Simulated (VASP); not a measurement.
# A VASP study of Co2TeS (RPBE): structure first, properties next, part 4 of 4

What structure does Co2TeS take at this level, and what are its properties? The cell is invented: it takes the structure of a Materials Project entry for Mg2TeS (space group 160 there), with some of its atoms replaced by other elements, volume scaled by an estimate. It may not be a known or stable phase.

VASP 6.6.1; RPBE, spin-polarised from a ferromagnetic start; plane waves and PAW (Te, Co, S); invented cell.

Still holding for the runs below: The magnetic state follows from one typed start and may not be the lowest.

So far. Step 5 (Band structure (RPBE)): There is no gap at this level. Step 6 (Total and projected DOS (RPBE)): The finer mesh and the other smearing move the Fermi level by +0.01 eV from the 7×7×7 run, a small shift, which tests the Fermi level alone. Of the states within 0.3 eV of the Fermi level, the largest shares in the PAW spheres are Co d 71 % and S p 6 %. The rest lies in smaller channels or between the spheres. The relaxed cell has a = 3.757, c = 17.932 Å (conventional setting).

**7. Field gradients at the nuclei (RPBE)**

Field gradients probe how far the charge around each nucleus departs from cubic symmetry; LASPH keeps the non-spherical terms inside the spheres.

Contents of INCAR:

```
SYSTEM = Co2TeS
PREC = Accurate
ENCUT = 400
EDIFF = 1E-07
NELM = 100
ISMEAR = -1
SIGMA = 0.05
LREAL = .FALSE.
ALGO = Normal
GGA = RP
NBANDS = 23
ISPIN = 2
MAGMOM = -0.026 0.566 0.481 0.041
LMAXMIX = 4
LORBIT = 11
LWAVE = .FALSE.
LCHARG = .FALSE.
KPAR = 2
LEFG = .TRUE.
LASPH = .TRUE.
```

Contents of POSCAR:

```
Co2TeS
1.0
    1.8784615242      1.0845302393      5.9772850919
   -1.8784615242      1.0845302393      5.9772850919
    0.0000000000     -2.1690604786      5.9772850919
Te Co S
1 2 1
Direct
    0.8809363647      0.8809363647      0.8809363647
    0.0239557777      0.0239557777      0.0239557777
    0.4817333976      0.4817333976      0.4817333976
    0.3633771300      0.3633771300      0.3633771300
```

Contents of KPOINTS:

```
Automatic mesh
0
Gamma
7 7 7
0 0 0
```

PAW data sets: Te, Co and S (PBE family, release 64).

The run is started by

```console
> mpirun -np 2 vasp_std
```

The program printed:

```text
[... set-up lines as in an earlier step ...]
 entering main loop
       N       E                     dE             d eps       ncg     rms          rms(c)
DAV:   1     0.167268009246E+03    0.16727E+03   -0.10080E+04  4048   0.105E+03
DAV:   2    -0.823459433708E+01   -0.17550E+03   -0.16420E+03  4132   0.258E+02
DAV:   3    -0.215374340282E+02   -0.13303E+02   -0.12915E+02  5156   0.820E+01
DAV:   4    -0.219588454987E+02   -0.42141E+00   -0.42093E+00  4809   0.155E+01
DAV:   5    -0.219752494906E+02   -0.16404E-01   -0.16400E-01  5546   0.307E+00    0.160E+01
DAV:   6    -0.253924259370E+02   -0.34172E+01   -0.31937E+01  4946   0.921E+01    0.222E+01
 hard stop encountered!  aborting job ...
 [... a notice as in an earlier step ...]

 soft stop encountered!  aborting job ...
ion   1
     0.0000000     0.0000000    -0.0000000     0.0383546    -0.0000000     0.0000003
     0.0000585     0.0000000    -0.0000000     0.0383546    -0.0000000     0.0000003
     0.0000806     0.0000000    -0.0000000     0.0383546    -0.0000000     0.0000003
     0.0001110     0.0000000    -0.0000000     0.0383546    -0.0000000     0.0000003
     0.0001528     0.0000000    -0.0000000     0.0383546    -0.0000000     0.0000003

     0.0000000     0.0000000    -0.0000000   -22.9234775    -0.0000000     0.0000331
     0.0000585     0.0000000    -0.0000000   -22.9182383    -0.0000000     0.0000331
     0.0000806     0.0000000    -0.0000000   -22.9154936    -0.0000000     0.0000331
     0.0001110     0.0000000    -0.0000000   -22.9111525    -0.0000000     0.0000331
     0.0001528     0.0000000    -0.0000000   -22.9043163    -0.0000000     0.0000331

ion   2
     0.0000000     0.0000000     0.0000000     0.9335798     0.0000000     0.0000049
     0.0000452     0.0000000     0.0000000     0.9335798     0.0000000     0.0000049
     0.0000623     0.0000000     0.0000000     0.9335798     0.0000000     0.0000049
     0.0000858     0.0000000     0.0000000     0.9335797     0.0000000     0.0000049
     0.0001181     0.0000000     0.0000000     0.9335797     0.0000000     0.0000049

     0.0000000     0.0000000     0.0000000   -36.4117613     0.0000000     0.0000393
     0.0000452     0.0000000     0.0000000   -36.4107975     0.0000000     0.0000393
     0.0000623     0.0000000     0.0000000   -36.4102330     0.0000000     0.0000393
     0.0000858     0.0000000     0.0000000   -36.4093042     0.0000000     0.0000393
     0.0001181     0.0000000     0.0000000   -36.4077839     0.0000000     0.0000393

ion   3
     0.0000000    -0.0000000     0.0000001    -7.4971514     0.0000000     0.0000045
     0.0000452    -0.0000000     0.0000001    -7.4971513     0.0000000     0.0000045
     0.0000623    -0.0000000     0.0000001    -7.4971512     0.0000000     0.0000045
     0.0000858    -0.0000000     0.0000001    -7.4971511     0.0000000     0.0000045
     0.0001181    -0.0000000     0.0000001    -7.4971508     0.0000000     0.0000045

     0.0000000    -0.0000000     0.0000009   -10.9122872     0.0000000     0.0000336
     0.0000452    -0.0000000     0.0000009   -10.9132570     0.0000000     0.0000336
     0.0000623    -0.0000000     0.0000009   -10.9138259     0.0000000     0.0000336
     0.0000858    -0.0000000     0.0000009   -10.9147627     0.0000000     0.0000336
     0.0001181    -0.0000000     0.0000009   -10.9162969     0.0000000     0.0000336

ion   4
     0.0000000    -0.0000000     0.0000000    -0.8982256    -0.0000000     0.0000012
     0.0000369    -0.0000000     0.0000000    -0.8982256    -0.0000000     0.0000012
     0.0000508    -0.0000000     0.0000000    -0.8982256    -0.0000000     0.0000012
     0.0000700    -0.0000000     0.0000000    -0.8982256    -0.0000000     0.0000012
     0.0000964    -0.0000000     0.0000000    -0.8982256    -0.0000000     0.0000012

     0.0000000    -0.0000000     0.0000000    -7.5911743    -0.0000000     0.0000148
     0.0000369    -0.0000000     0.0000000    -7.5911544    -0.0000000     0.0000148
     0.0000508    -0.0000000     0.0000000    -7.5911423    -0.0000000     0.0000148
     0.0000700    -0.0000000     0.0000000    -7.5911222    -0.0000000     0.0000148
     0.0000964    -0.0000000     0.0000000    -7.5910890    -0.0000000     0.0000148

   1 F= -.25392426E+02 E0= -.25377718E+02  d E =-.294157E-01  mag=     0.6390
 deleting file STOPCAR
```

Elapsed: 94 s, on 2 MPI ranks of AMD EPYC 7R43, shared host; peak memory 0.64 GiB.

The run was stopped at its time limit, by a STOPCAR file.

More ranks or a longer limit would be the way on.

**8. Summary of results**

```json
{
  "relaxed volume": "18.27 Å³/atom",
  "relaxed conventional cell a, b, c": "3.757, 3.757, 17.932 Å; angles 90.0, 90.0, 120.0°",
  "space group after relaxing, within 0.02 Å": "R3m (No. 160)",
  "moment of the cell (10×10×10 mesh)": "1.23 μB",
  "largest site moment (10×10×10 mesh)": "0.699 μB on Co2",
  "band gap": "none, a metal",
  "DOS at the Fermi level": "2.78 states/eV/cell"
}
```

With RPBE, Co2TeS relaxes to 18.27 Å³/atom in space group R3m, comes out as a metal and keeps moments of up to 0.699 μB (10×10×10 mesh). Not obtained: field gradients at the nuclei (RPBE), because the run hit its time limit. Band structure (RPBE), spin up: Of the bands kept, 4 cross the Fermi level on this path. Band structure (RPBE), spin down: Of the bands kept, 2 cross the Fermi level on this path. Spin-orbit coupling is left out, and with elements this heavy it would split and shift bands near the Fermi level. The k-sampling is coarse for a metal, so the Fermi level, moments, pressures and the shape of the cell carry errors. Only the typed magnetic starts were tried, so the magnetic ground state may differ and with it the other results. No search among competing phases was made. All values are for a static lattice at zero temperature.

**Rerun: LASPH was left off**

The main run discussed here is from an earlier part, so its input isn't shown above.

The input of the density-of-states run of Co2TeS at RPBE doesn't set LASPH, which is off by default. Inside the PAW spheres, exchange and correlation then miss part of what the density's non-spherical shape contributes. That usually matters most for d and f shells, such as those of Co, and VASP doesn't warn of it.

The rerun turns LASPH on. Its thresholds are tighter too, and the first input is also run with tightened thresholds, to tell their effect from the setting's. Changes to INCAR:

```diff
-EDIFF = 1E-06
+EDIFF = 1E-08
-NELM = 100
+NELM = 300
-KPAR = 2
+KPAR = 4
+LASPH = .TRUE.
```

KPAR shares the k points among the ranks. The runs side by side:

| run | LASPH | moment of the cell (μB) | largest atomic moment (μB) | wall time |
| --- | --- | --- | --- | --- |
| first run | off | 1.234 | 0.699 | 14 min |
| tighter thresholds | off | 1.236 | 0.702 | 4.1 min |
| rerun | on | 1.229 | 0.648 | 3.7 min |

The first run was on 2 MPI ranks of AMD EPYC 7R43 (Zen 3), shared host. The new runs used another build of VASP 6.6.1, on 4 MPI ranks of AMD EPYC (Zen 4) in a virtual machine, shared host.

Other runs of this study shared this setting, and were rerun too:

| run | quantity | first | rerun | wall time, on various hosts |
| --- | --- | --- | --- | --- |
| RPBE cell relaxation | lattice constant a (Å) | 3.757 | 3.755 | 34 min (2 ranks) → 8.4 min (8 ranks) |
|  | lattice constant c (Å) | 17.932 | 17.959 |  |

The largest atomic moment goes from 0.699 to 0.648 μB (-7.3 %). The new values replace the first ones. The other numbers above are still those of the first settings.

[Lines on the potential files, build, host, timing and source positions are cut from VASP's logs without a mark.]

[Logs are printed without paths, hosts, clocks, repeated set-up lines and the standing remarks that a program may print on its own settings, such as how far it seeks lower states.]

[Hosts, paths, dates, database ids (printed as entryN), source tags and the programs' standing remarks are cut or masked in the printed files.]
